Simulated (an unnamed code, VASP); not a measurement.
# SiTe2: VASP beside the unnamed code, part 2 of 2

Wanted: the spread between two codes on one cell, functional and k mesh. The cell is taken from a series of runs on this material, whose earlier steps may have relaxed, scaled, displaced or heated it; both programs get it as it stands.

VASP 6.6.1 and the unnamed code.

So far: The starting structure; the unnamed code: zone-centre phonons, PBEsol.

## Step 3: VASP: zone-centre phonons, PBEsol

Level of this step: PBEsol; plane waves and PAW (Si, Te) (VASP).

The same cell, functional, mesh and smearing now go to VASP, with its own data sets.

Lines of VASP's logs that name or quote its potential files are left out.

INCAR

```
SYSTEM = SiTe2
PREC = Accurate
ENCUT = 500
EDIFF = 1E-08
NELM = 120
ISMEAR = 1
SIGMA = 0.2
LREAL = .FALSE.
ALGO = Normal
GGA = PS
NBANDS = 14
LORBIT = 11
LWAVE = .FALSE.
LCHARG = .FALSE.
ISIF = 2
LDIPOL = .TRUE.
IDIPOL = 3
DIPOL = 0.5 0.5 0.329
LVHAR = .TRUE.
IBRION = 8
LASPH = .TRUE.
GGA_COMPAT = .FALSE.
NELMDL = -8
KPAR = 2
```

POSCAR

```
SiTe2
1.0
    3.8891901260      0.0000000000      0.0000000000
   -1.9445950630      3.2385937012      0.0000000000
    0.0000000000      0.0000000000     30.4240000000
Si Te
1 2
Direct
    0.0000000000      0.0000000000      0.3286878780
    0.3378136225      0.6756272449      0.3811735083
    0.6621863775      0.3243727551      0.2762022477
```

KPOINTS

```
Automatic mesh
0
Gamma
15 15 1
0 0 0
```

The projector-augmented-wave data sets are Si and Te (PBE family, release 64).

The run is started by

```bash
$ mpirun -np 2 vasp_std
```

Numbers of over 12 decimals in the logs are rounded to 6 here.

The program printed:

```text
[banner, memory and clock lines left out]
running    2 mpi-ranks, on    1 nodes
 distrk:  each k-point on    1 cores,    2 groups
 distr:  one band on    1 cores,    1 groups

 POSCAR found type information on POSCAR SiTe
 POSCAR found :  2 types and       3 ions
|                                                                             |
|               ----> ADVICE to this user running VASP <----                  |
|                                                                             |
|     You enforced a specific xc type in the INCAR file but a different       |
|     [... a line on the potential file left out ...]
|     I HOPE YOU KNOW WHAT YOU ARE DOING!                                     |
|                                                                             |

 LDA part: xc-table for (Slater+PW92), standard interpolation
 POSCAR, INCAR and KPOINTS ok, starting setup
 FFT: planning ... GRIDC
 FFT: planning ... GRID_SOFT
 FFT: planning ... GRID
 WAVECAR not read
 entering main loop
       N       E                     dE             d eps       ncg     rms          rms(c)
DAV:   1     0.103884136783E+03    0.10388E+03   -0.42135E+03  1792   0.725E+02
DAV:   2    -0.258500760584E+01   -0.10647E+03   -0.99963E+02  3092   0.123E+02
DAV:   3    -0.124387453883E+02   -0.98537E+01   -0.96730E+01  2446   0.476E+01
[... 8 lines left out ...]
DAV:  12    -0.126331122448E+02    0.94039E-04   -0.64126E-04  2844   0.151E-01    0.150E-01
DAV:  13    -0.126328810121E+02    0.23123E-03   -0.48676E-04  2392   0.124E-01    0.128E-01
DAV:  14    -0.126329630960E+02   -0.82084E-04   -0.55776E-05  2218   0.460E-02    0.372E-02
[...]
DAV:  23    -0.126332508993E+02   -0.20204E-05   -0.56224E-08  2300   0.669E-04    0.277E-04
DAV:  24    -0.126332524724E+02   -0.15731E-05   -0.17992E-08  2188   0.402E-04    0.334E-04
DAV:  25    -0.126332528972E+02   -0.42475E-06   -0.94878E-10  1946   0.142E-04    0.274E-04
DAV:  26    -0.126332533519E+02   -0.45472E-06   -0.43470E-09  1776   0.200E-04    0.125E-04
DAV:  27    -0.126332534510E+02   -0.99095E-07    0.25557E-10  1802   0.736E-05    0.465E-05
DAV:  28    -0.126332534882E+02   -0.37250E-07    0.53867E-10  1604   0.412E-05    0.235E-05
DAV:  29    -0.126332535006E+02   -0.12352E-07    0.72719E-10  1712   0.248E-05    0.790E-06
DAV:  30    -0.126332535020E+02   -0.14588E-08    0.77342E-10  1658   0.108E-05
   1 F= -.12633254E+02 E0= -.12632970E+02  d E =-.849074E-03
 Linear response reoptimize wavefunctions to high precision
DAV:   1    -0.126332535026E+02   -0.55877E-09    0.77642E-10  1604   0.578E-06
DAV:   2    -0.126332535026E+02    0.15007E-10    0.77772E-10  1838   0.300E-06
 Linear response DOF=           6
 Linear response progress:
  Degree of freedom:   1/  6
       N       E                     dE             d eps       ncg     rms          rms(c)
RMM:   1    -0.193663761028E-01   -0.19366E-01    0.13470E-02  4409   0.849E-01
RMM:   2    -0.165883623128E-01    0.27780E-02   -0.15052E-03  2891   0.217E-01    0.970E-02
RMM:   3    -0.166145215460E-01   -0.26159E-04   -0.66494E-05  2890   0.516E-02    0.555E-02
RMM:   4    -0.166678180211E-01   -0.53296E-04   -0.19928E-05  2919   0.247E-02    0.488E-03
RMM:   5    -0.166603521509E-01    0.74659E-05   -0.10395E-06  3137   0.619E-03    0.212E-03
RMM:   6    -0.166525300277E-01    0.78221E-05   -0.17560E-07  3110   0.214E-03    0.711E-04
RMM:   7    -0.166535221191E-01   -0.99209E-06   -0.14927E-08  3075   0.780E-04    0.267E-04
RMM:   8    -0.166540834697E-01   -0.56135E-06   -0.35578E-09  3160   0.228E-04    0.458E-05
RMM:   9    -0.166541760693E-01   -0.92600E-07   -0.19416E-09  3040   0.118E-04    0.323E-05
RMM:  10    -0.166541786742E-01   -0.26049E-08   -0.23507E-09  3306   0.318E-05    0.337E-06
 first order change of Fermi-energy   0.13184E-03
 force on displaced ion       1 direction 1 :  -3.932   0.000   0.000
 Linear response progress:
  Degree of freedom:   2/  6
       N       E                     dE             d eps       ncg     rms          rms(c)
RMM:   1    -0.188334863202E-01   -0.18833E-01    0.12816E-02  4431   0.837E-01
RMM:   2    -0.164052083970E-01    0.24283E-02   -0.14337E-03  2870   0.214E-01    0.946E-02
RMM:   3    -0.164252768172E-01   -0.20068E-04   -0.80069E-05  2984   0.533E-02    0.535E-02
RMM:   4    -0.164757394089E-01   -0.50463E-04   -0.28470E-05  3059   0.264E-02    0.116E-02
RMM:   5    -0.164743905972E-01    0.13488E-05   -0.46864E-06  3053   0.943E-03    0.315E-03
RMM:   6    -0.164637728454E-01    0.10618E-04   -0.54440E-07  3151   0.377E-03    0.995E-04
RMM:   7    -0.164623935714E-01    0.13793E-05   -0.32845E-08  3201   0.107E-03    0.506E-04
[...]
RMM:  10    -0.271406201826E-01   -0.47574E-05   -0.14601E-07  3393   0.124E-03    0.105E-03
RMM:  11    -0.271457002110E-01   -0.50800E-05   -0.23345E-07  3272   0.128E-03    0.519E-04
RMM:  12    -0.271455328749E-01    0.16734E-06   -0.12059E-08  3390   0.417E-04    0.249E-04
RMM:  13    -0.271454266898E-01    0.10619E-06    0.17879E-08  3363   0.437E-04    0.546E-05
RMM:  14    -0.271453889520E-01    0.37738E-07    0.12800E-07  3519   0.282E-04    0.369E-05
RMM:  15    -0.271450292646E-01    0.35969E-06    0.18669E-07  3530   0.217E-04    0.320E-05
RMM:  16    -0.271443863781E-01    0.64289E-06    0.14696E-07  3541   0.149E-04    0.136E-05
RMM:  17    -0.271442105211E-01    0.17586E-06    0.10341E-07  3514   0.462E-05    0.145E-05
RMM:  18    -0.271440280407E-01    0.18248E-06    0.23075E-08  3410   0.238E-05    0.202E-06
RMM:  19    -0.271440066538E-01    0.21387E-07    0.20068E-08  3075   0.631E-06    0.187E-06
RMM:  20    -0.271439949448E-01    0.11709E-07    0.20153E-09  2913   0.461E-06    0.232E-06
RMM:  21    -0.271439954686E-01   -0.52374E-09    0.17624E-09  2280   0.183E-06    0.283E-07
 first order change of Fermi-energy   0.25149E-01
 force on displaced ion       1 direction 3 :  -0.000   0.612  -5.067
 Linear response progress:
  Degree of freedom:   4/  6
       N       E                     dE             d eps       ncg     rms          rms(c)
RMM:   1    -0.419726918725E-01   -0.41973E-01    0.37809E-02  7637   0.106E+00
RMM:   2    -0.415090668136E-01    0.46363E-03   -0.21914E-03  5158   0.287E-01    0.728E-02
RMM:   3    -0.415711531400E-01   -0.62086E-04   -0.15115E-04  5113   0.709E-02    0.521E-02
[... 3 lines left out ...]
RMM:   7    -0.416611949937E-01    0.86129E-06    0.31845E-09  5839   0.796E-04    0.255E-04
RMM:   8    -0.416617884947E-01   -0.59350E-06    0.20153E-08  5662   0.319E-04    0.700E-05
RMM:   9    -0.416619243835E-01   -0.13589E-06    0.15901E-08  5833   0.112E-04    0.270E-05
RMM:  10    -0.416618917964E-01    0.32587E-07    0.86514E-09  5629   0.500E-05    0.718E-06
RMM:  11    -0.416619096099E-01   -0.17814E-07   -0.23743E-09  5843   0.206E-05    0.437E-06
RMM:  12    -0.416619251980E-01   -0.15588E-07   -0.94119E-10  5783   0.791E-06    0.771E-07
RMM:  13    -0.416619281495E-01   -0.29516E-08    0.15933E-09  5112   0.329E-06    0.358E-07
 first order change of Fermi-energy  -0.37757E-04
 force on displaced ion       2 direction 1 :  -2.567   0.003   0.001
 Linear response progress:
  Degree of freedom:   5/  6
       N       E                     dE             d eps       ncg     rms          rms(c)
RMM:   1    -0.411408730100E-01   -0.41141E-01    0.35532E-02  4334   0.104E+00
RMM:   2    -0.407809049343E-01    0.35997E-03   -0.20585E-03  2924   0.280E-01    0.716E-02
RMM:   3    -0.408446871920E-01   -0.63782E-04   -0.13592E-04  2920   0.697E-02    0.509E-02
RMM:   4    -0.409169211326E-01   -0.72234E-04   -0.22038E-05  3043   0.283E-02    0.160E-02
RMM:   5    -0.409485987472E-01   -0.31678E-04   -0.38561E-06  3116   0.106E-02    0.428E-03
RMM:   6    -0.409449452889E-01    0.36535E-05   -0.61732E-07  3094   0.376E-03    0.234E-03
RMM:   7    -0.409417561556E-01    0.31891E-05   -0.93914E-08  3143   0.153E-03    0.340E-04
RMM:   8    -0.409417439581E-01    0.12197E-07   -0.78617E-09  3286   0.440E-04    0.190E-04
RMM:   9    -0.409420002536E-01   -0.25630E-06   -0.10982E-09  3197   0.188E-04    0.345E-05
RMM:  10    -0.409420226650E-01   -0.22411E-07   -0.35119E-09  3276   0.657E-05    0.158E-05
RMM:  11    -0.409420109041E-01    0.11761E-07   -0.24450E-09  3270   0.475E-05    0.943E-06
RMM:  12    -0.409420478597E-01   -0.36956E-07   -0.82281E-09  3473   0.318E-05    0.553E-06
RMM:  13    -0.409420422636E-01    0.55961E-08   -0.35372E-09  3382   0.313E-05    0.339E-06
 first order change of Fermi-energy   0.10198E+00
 force on displaced ion       2 direction 2 :   0.000  -2.253   0.048
 Linear response progress:
  Degree of freedom:   6/  6
       N       E                     dE             d eps       ncg     rms          rms(c)
RMM:   1    -0.860528149561E-01   -0.86053E-01    0.10159E-01  5159   0.139E+00
RMM:   2    -0.757673987152E-01    0.10285E-01   -0.63066E-03  3189   0.500E-01    0.192E-01
RMM:   3    -0.730456984511E-01    0.27217E-02   -0.66386E-03  3565   0.260E-01    0.146E-01
[... 8 lines left out ...]
RMM:  12    -0.720336856949E-01    0.97675E-07   -0.59697E-08  3390   0.496E-04    0.255E-04
RMM:  13    -0.720351698436E-01   -0.14841E-05   -0.30900E-07  3458   0.103E-03    0.172E-04
RMM:  14    -0.720349892325E-01    0.18061E-06   -0.31788E-07  3532   0.528E-04    0.898E-05
[...]
RMM:  19    -0.720316120386E-01    0.12059E-06   -0.22400E-08  3366   0.220E-05    0.385E-06
RMM:  20    -0.720315926500E-01    0.19389E-07   -0.20682E-08  3259   0.120E-05    0.378E-06
RMM:  21    -0.720316491286E-01   -0.56479E-07   -0.32167E-09  3095   0.695E-06    0.124E-06
RMM:  22    -0.720317026149E-01   -0.53486E-07   -0.17488E-09  3012   0.426E-06    0.136E-06
RMM:  23    -0.720317788813E-01   -0.76266E-07    0.75442E-10  2969   0.367E-06    0.851E-07
RMM:  24    -0.720317919239E-01   -0.13043E-07    0.50202E-10  2400   0.194E-06    0.408E-07
RMM:  25    -0.720318135586E-01   -0.21635E-07    0.13612E-09  2380   0.195E-06    0.151E-07
RMM:  26    -0.720318183061E-01   -0.47475E-08    0.17214E-09  2031   0.154E-06    0.105E-07
 first order change of Fermi-energy   0.10081E+01
 force on displaced ion       2 direction 3 :  -0.000   0.063  -9.980
 Linear response finished
```

From OUTCAR (step 3):

```text
ion  position               nearest neighbor table
   1  0.000  0.000  0.329-   3 2.71   2 2.71   3 2.73   2 2.73   3 2.73   2 2.73
   2  0.338  0.676  0.381-   1 2.71   1 2.73   1 2.73
   3  0.662  0.324  0.276-   1 2.71   1 2.73   1 2.73

  LATTYP: Found a base centered orthorhombic cell.
 ALAT       =     3.8891901260
 B/A-ratio  =     1.6654334688
 C/A-ratio  =     7.8227083311

 Subroutine GETGRP returns: Found  4 space group operations
 (whereof  2 operations were pure point group operations)

The static configuration has the point symmetry C_1h.
 The point group associated with its full space group is C_2h.

 Found     64 irreducible k-points:

   k-points           NKPTS =     64   k-points in BZ     NKDIM =     64   number of bands    NBANDS=     14

   dimension x,y,z NGX =    28 NGY =   28 NGZ =  224
   dimension x,y,z NGXF=    56 NGYF=   56 NGZF=  448

   ENCUT  =  500.0 eV  36.75 Ry    6.06 a.u.   7.09  6.89 55.47*2*pi/ulx,y,z

   NELECT =      16.0000    total number of electrons

 k-points in reciprocal lattice and weights: Automatic mesh
   0.00000000  0.00000000  0.00000000       0.004
   0.06666667  0.00000000  0.00000000       0.018
   0.13333333  0.00000000  0.00000000       0.018
   0.20000000  0.00000000  0.00000000       0.018
   0.26666667  0.00000000  0.00000000       0.018
   0.33333333  0.00000000  0.00000000       0.018
   0.40000000  0.00000000  0.00000000       0.018
   0.46666667  0.00000000  0.00000000       0.018
   0.00000000  0.06666667  0.00000000       0.009
[...]
0.00000000  0.46666667  0.00000000       0.009
   0.06666667  0.46666667  0.00000000       0.009

 dipolmoment           0.000000      0.000000     -0.000000 electrons x Angstroem

 average (electrostatic) potential at core
       1 -92.4298       2 -96.5709       3 -96.5709

  Total       -1.4288603     -1.1373403      0.0991946      0.0000000      0.0068642      0.0000000
  in kB       -5.9740439     -4.7552029      0.4147314      0.0000000      0.0286990      0.0000000
  external PRESSURE =      -3.4381718 kB  Pullay stress =       0.0000000 kB

  energy-cutoff  :      500.00
  volume of cell :      383.21
      direct lattice vectors                 reciprocal lattice vectors
     3.889190126  0.000000000  0.000000000     0.257122940  0.154387999  0.000000000
    -1.944595063  3.238593701  0.000000000     0.000000000  0.308775997  0.000000000
     0.000000000  0.000000000 30.424000000     0.000000000  0.000000000  0.032868788

 POSITION                                       TOTAL-FORCE (eV/Angst)
 -----------------------------------------------------------------------------------
      0.00000      0.00000     10.00000         0.000000      0.000000      0.000000
      0.00000      2.18808     11.59682         0.000000      0.002208      0.032170
      1.94460      1.05051      8.40318         0.000000     -0.002208     -0.032170
 -----------------------------------------------------------------------------------
    total drift:                                0.000000      0.000001     -0.000009

 Eigenvectors and eigenvalues of the dynamical matrix
 ----------------------------------------------------

   1 f  =    8.430522 THz    52.970529 2PiTHz  281.211929 cm-1    34.865820 meV
             X         Y         Z           dx          dy          dz
      0.000000  0.000000 10.000000    -0.000000   -0.162698    0.803570
      0.000000  2.188082 11.596823     0.000000    0.037805   -0.403080
      1.944595  1.050512  8.403177     0.000000    0.037805   -0.403080

   2 f  =    6.162480 THz    38.720002 2PiTHz  205.558194 cm-1    25.485956 meV
             X         Y         Z           dx          dy          dz
      0.000000  0.000000 10.000000    -0.949209   -0.000000   -0.000000
      0.000000  2.188082 11.596823     0.222488    0.000000    0.000000
      1.944595  1.050512  8.403177     0.222488    0.000000    0.000000

   3 f  =    6.135975 THz    38.553471 2PiTHz  204.674110 cm-1    25.376344 meV
             X         Y         Z           dx          dy          dz
      0.000000  0.000000 10.000000    -0.000000    0.934331    0.116863
      0.000000  2.188082 11.596823     0.000000   -0.219319   -0.092648
      1.944595  1.050512  8.403177     0.000000   -0.219319   -0.092648

   4 f  =    4.355759 THz    27.368043 2PiTHz  145.292490 cm-1    18.013965 meV
             X         Y         Z           dx          dy          dz
      0.000000  0.000000 10.000000    -0.000000    0.000000    0.000000
      0.000000  2.188082 11.596823     0.000000   -0.018158   -0.706874
      1.944595  1.050512  8.403177    -0.000000    0.018158    0.706874

   5 f  =    2.464859 THz    15.487164 2PiTHz   82.218837 cm-1    10.193832 meV
             X         Y         Z           dx          dy          dz
      0.000000  0.000000 10.000000     0.000000    0.000000   -0.000000
      0.000000  2.188082 11.596823     0.707107    0.000000   -0.000000
      1.944595  1.050512  8.403177    -0.707107    0.000000   -0.000000

   6 f  =    2.189930 THz    13.759733 2PiTHz   73.048185 cm-1     9.056817 meV
             X         Y         Z           dx          dy          dz
      0.000000  0.000000 10.000000    -0.000000   -0.000000    0.000000
      0.000000  2.188082 11.596823    -0.000000   -0.706874    0.018158
      1.944595  1.050512  8.403177     0.000000    0.706874   -0.018158

   7 f/i=    0.000313 THz     0.001967 2PiTHz    0.010444 cm-1     0.001295 meV
             X         Y         Z           dx          dy          dz
      0.000000  0.000000 10.000000     0.000000   -0.314913    0.000538
      0.000000  2.188082 11.596823     0.000000   -0.671128    0.001147
      1.944595  1.050512  8.403177     0.000000   -0.671128    0.001147

   8 f/i=    0.001429 THz     0.008978 2PiTHz    0.047661 cm-1     0.005909 meV
             X         Y         Z           dx          dy          dz
      0.000000  0.000000 10.000000     0.314646    0.000000   -0.000000
      0.000000  2.188082 11.596823     0.671192    0.000000   -0.000000
      1.944595  1.050512  8.403177     0.671192    0.000000   -0.000000

   9 f/i=    2.607961 THz    16.386305 2PiTHz   86.992228 cm-1    10.785657 meV
             X         Y         Z           dx          dy          dz
      0.000000  0.000000 10.000000     0.000000   -0.037216   -0.583625
      0.000000  2.188082 11.596823     0.000000    0.007517   -0.573534
      1.944595  1.050512  8.403177     0.000000    0.007517   -0.573534

 ELASTIC MODULI CONTR FROM IONIC RELAXATION (kBar)
 Direction    XX          YY          ZZ          XY          YZ          ZX
 --------------------------------------------------------------------------------
 XX         -45.0310      9.9000    -65.9599      0.0000     16.6432      0.0000
 YY           9.9000    -40.8616    -51.0450     -0.0000    -20.4364     -0.0000
 ZZ         -65.9599    -51.0450   -207.6744      0.0000     -4.0485      0.0000
 XY           0.0000     -0.0000      0.0000     -0.8272     -0.0000     -8.1088
 YZ          16.6432    -20.4364     -4.0485     -0.0000    -13.4275     -0.0000
 ZX           0.0000     -0.0000      0.0000     -8.1088     -0.0000    -79.4930
 --------------------------------------------------------------------------------

 vacuum level on the upper side and lower side of the slab         2.404         2.404
```

Energies printed during the response cycles are not total energies of the cell. The PAW data sets were made with PBE, which is usual practice but a small mismatch for other functionals.

## Step 4: Differences

Known differences besides the potentials themselves: the unnamed code cuts the interaction across the vacuum, VASP repeats the sheet with a dipole correction (LDIPOL); the data sets hold 36 valence electrons in the unnamed code (on its PAW soft_1 files) and 16 in VASP; the cutoff is 420 eV in the unnamed code and 500 eV in VASP; the unnamed code makes its cores anew for this functional, VASP keeps those of its PBE data sets. Total energies have different zeros and are not compared.

Compared:

```csv
quantity,unnamed code,VASP,difference
frequency 1 of the sorted lists (cm⁻¹),0.0,-87.0,+87.0
```

That frequency is where the two lists differ most. Here are all the zone-centre modes by rising frequency (cm⁻¹; imaginary ones negative). Three are rigid translations and should lie at zero:

```csv
program,modes
unnamed code,"0.0, 0.0, 0.0, 72.2, 81.4, 144.6, 201.9, 202.3, 307.1"
VASP,"-87.0, 0.0, 0.0, 73.0, 82.2, 145.3, 204.7, 205.6, 281.2"
```

Not compared: the zone-centre modes one by one (VASP has an acoustic mode far from zero). Where the cell holds vacuum, a pressure given here is an average over it and none of the material.

## Step 5: Outcome

* difference in frequency 1 of the sorted lists (zone-centre phonons, PBEsol): 87 cm⁻¹

In words: The difference in frequency 1 of the sorted lists is 87 cm⁻¹ (zone-centre phonons, PBEsol). The data sets hold unlike numbers of valence electrons (36 in the unnamed code and 16 in VASP), so part of the differences may come from the potentials. What causes the difference of the zone-centre phonons, PBEsol pair stays open here. How closely two codes agree says nothing of how well the functional describes the real material.

## Correction: the dipole correction in a response run

The input of VASP's phonon run in step 3 combines linear response (IBRION = 8) with the dipole correction (LDIPOL). VASP doesn't warn of that, but in this version the combination can spoil the modes that move atoms along the normal. The modes show it: a free slab can be moved in any direction at no cost, so three of them must be zero, yet only two lie within 10 cm⁻¹ of zero.

The rerun leaves the dipole correction out. Changes to INCAR:

```diff
-LDIPOL = .TRUE.
-IDIPOL = 3
-DIPOL = 0.5 0.5 0.329
-LVHAR = .TRUE.
-KPAR = 2
+KPAR = 16
```

KPAR shares the k points among the ranks. The runs side by side:

| run | LDIPOL |
| --- | --- |
| first run | on |
| rerun | off |
| finite displacements | on |

The modes in cm⁻¹, with imaginary ones negative and each column sorted, so that a row need not be the same vibration throughout:

| no. | first run | rerun | finite displacements | unnamed code, unchanged |
| --- | --- | --- | --- | --- |
| 1 | -87.0 | -0.1 | 0.0 | 0.0 |
| 2 | 0.0 | 0.0 | 0.0 | 0.0 |
| 3 | 0.0 | 0.0 | 0.0 | 0.0 |
| 4 | 73.0 | 73.1 | 73.0 | 72.2 |
| 5 | 82.2 | 82.2 | 82.1 | 81.4 |
| 6 | 145.3 | 145.3 | 145.2 | 144.6 |
| 7 | 204.7 | 205.2 | 205.2 | 201.9 |
| 8 | 205.6 | 205.6 | 205.4 | 202.3 |
| 9 | 281.2 | 309.2 | 309.3 | 307.1 |

Finite displacements (IBRION = 6) are an independent check, and do work with the dipole correction. Row by row, the rerun and that check differ by at most 0.2 cm⁻¹. The first run was on 2 MPI ranks of Intel Xeon Platinum 8375C at 2.90GHz (Ice Lake), shared host. The new runs used another build of VASP 6.6.1, on 16 MPI ranks of AMD EPYC (Zen 4) in a virtual machine, shared host.

Row by row, the first run and the rerun differ most at no. 1 (-87.0 against -0.1 cm⁻¹) and no. 9 (281.2 against 309.2 cm⁻¹). Row by row, the rerun and the unnamed code differ by at most 3.3 cm⁻¹. These values supersede the first ones. Other numbers and conclusions above still rest on the first settings, and may be off too.

[Lines on the potential files, build, host, timing and source positions are cut from VASP's logs without a mark.]

[Logs are printed without paths, hosts, clocks, repeated set-up lines and the standing remarks that a program may print on its own settings, such as how far it seeks lower states.]

[Hosts, paths, dates, database ids (printed as entryN), source tags and the programs' standing remarks are cut or masked in the printed files.]

[VASP runs that did not converge can be left out without a line of their own.]
